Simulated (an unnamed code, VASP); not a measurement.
# Mn: VASP beside the unnamed code

Contents of INCAR:

```
PREC = Accurate
ENCUT = 600
EDIFF = 1E-6
ISMEAR = 0
SIGMA = 0.1
LREAL = False
LASPH = True
NELM = 100
ALGO = Fast
ISIF = 3
LWAVE = False
LCHARG = False
GGA = PS
IBRION = 2
NSW = 65
EDIFFG = -0.01
```

Contents of KPOINTS:

```
Automatic mesh
0
Gamma
  21 21 7
```

Contents of POSCAR:

```
Mn
1.0
    2.4516549690      0.0000000000      0.0000000000
   -1.2258274845      2.1231954845      0.0000000000
    0.0000000000      0.0000000000      5.9472817417
Mn
3
Direct
    0.0000000000      0.0000000000      0.0000000000
    0.3333333333      0.6666666667      0.3333333333
    0.6666666667      0.3333333333      0.6666666667
```

Input for the unnamed code:

```yaml
crystal:
  lattice:
    - [2.451654969, 0.0, 0.0]
    - [-1.2258274845, 2.1231954845, 0.0]
    - [0.0, 0.0, 5.9472817417]
  atoms:
    - { symbol: Mn, position: [0.0, 0.0, 0.0] }
    - { symbol: Mn, position: [0.3333333333, 0.6666666667, 0.3333333333] }
    - { symbol: Mn, position: [0.6666666667, 0.3333333333, 0.6666666667] }
basis:
  ecutwfc: 420
kpoints:
  mp_grid: { grid: [21, 21, 7] }
hamiltonian:
  xc: pbesol
scf:
  occupations: { method: gaussian, width: 0.1 }
output:
  forces: true
  stress: true
  eigenvalues: true
  populations: true
  write_density: true
  write_potential: true
  elf: true
  volumetric_format: npy
relax:
  adjacent_minimum: "off"
  f_tol: 0.01
  max_steps: 45
  cell: { stress_tol: 0.05 }
```

Alike in both runs: task relaxation of cell and atoms; functional PBEsol; k mesh 21 × 21 × 7; occupations gaussian, width 0.1 eV; no spin polarisation.

|  | VASP | unnamed code |
| --- | --- | --- |
| version | VASP 6.6.1 | unnamed code |
| potentials or method | VASP PAW PBE potentials, release 64 (Mn_pv), cutoff 600 eV | scalar-relativistic, plane waves, PAW |
| valence electrons in the cell | 39 | 45 |

The unnamed code gave:

- gap on the k mesh at the Fermi level, each at its own relaxed structure (eV): none
- relaxed volume (Å³/atom): 10.36
- relaxed cell length with the largest relative difference (Å): 2.447

Q: Estimate VASP's values.

A: gap on the k mesh at the Fermi level, each at its own relaxed structure (eV): none; relaxed volume (Å³/atom): 10.35; relaxed cell length with the largest relative difference (Å): 2.447.

VASP's potentials were made for PBE, not for PBEsol. A gap of «none» marks a metal or a gap that the smearing closes. VASP's potentials hold 39 valence electrons a cell and the unnamed code's 45, so a difference there can come from the potentials and not from the codes.

Noted on VASP's run: too few bands were computed for a metal, which may touch its energy and stress.

Cost of the runs:

|  | VASP | unnamed code |
| --- | --- | --- |
| wall time | not given | 38 s |
| run on | 1 core | 2 threads |
| processor | Intel Xeon Platinum 8259CL (Skylake/Cascade Lake) | Arm Neoverse V2 |
| launch command | `mpirun -np 1 vasp_std > vasp.out` | `dft run input.yaml --threads 2 --pin off --max-ram 4096MiB --backend cpu --events-out ev --progress --plain --runs-dir out` |

Each time is that of a single run on a host shared with other jobs, which can slow it. The unnamed code's time covers its whole relaxation, of 5 steps. The unnamed code was a development build.

Follow-up:

There is a warning in the output of the VASP run above:

```
Your highest band is occupied at some k-points! Unless you are
performing a calculation for an insulator or semiconductor, without
unoccupied bands, you have included TOO FEW BANDS!! Please increase
the parameter NBANDS in file INCAR to ensure that the highest band
is unoccupied at all k-points. It is always recommended to include
a few unoccupied bands to accelerate the convergence of
molecular-dynamics runs (even for insulators or semiconductors),
since the presence of unoccupied bands improves wavefunction
prediction and helps to suppress 'band-crossings'.
```

With 23 bands the highest one wasn't always empty. A run without an empty band can't tell whether further states should be occupied, and if they should, its results are off.

The run was repeated with this line in the INCAR, all else as before:

```
NBANDS = 33
```

The warning no longer appears.

|  | first run | second run |
| --- | --- | --- |
| relaxed volume per atom (Å³) | 10.35 | 10.35 |
| relaxed length of the first cell vector (Å) | 2.447 | 2.447 |

Here the values hardly move, which could only be known by checking.

Both runs used VASP 6.6.1, the later one in a build with local bug fixes.
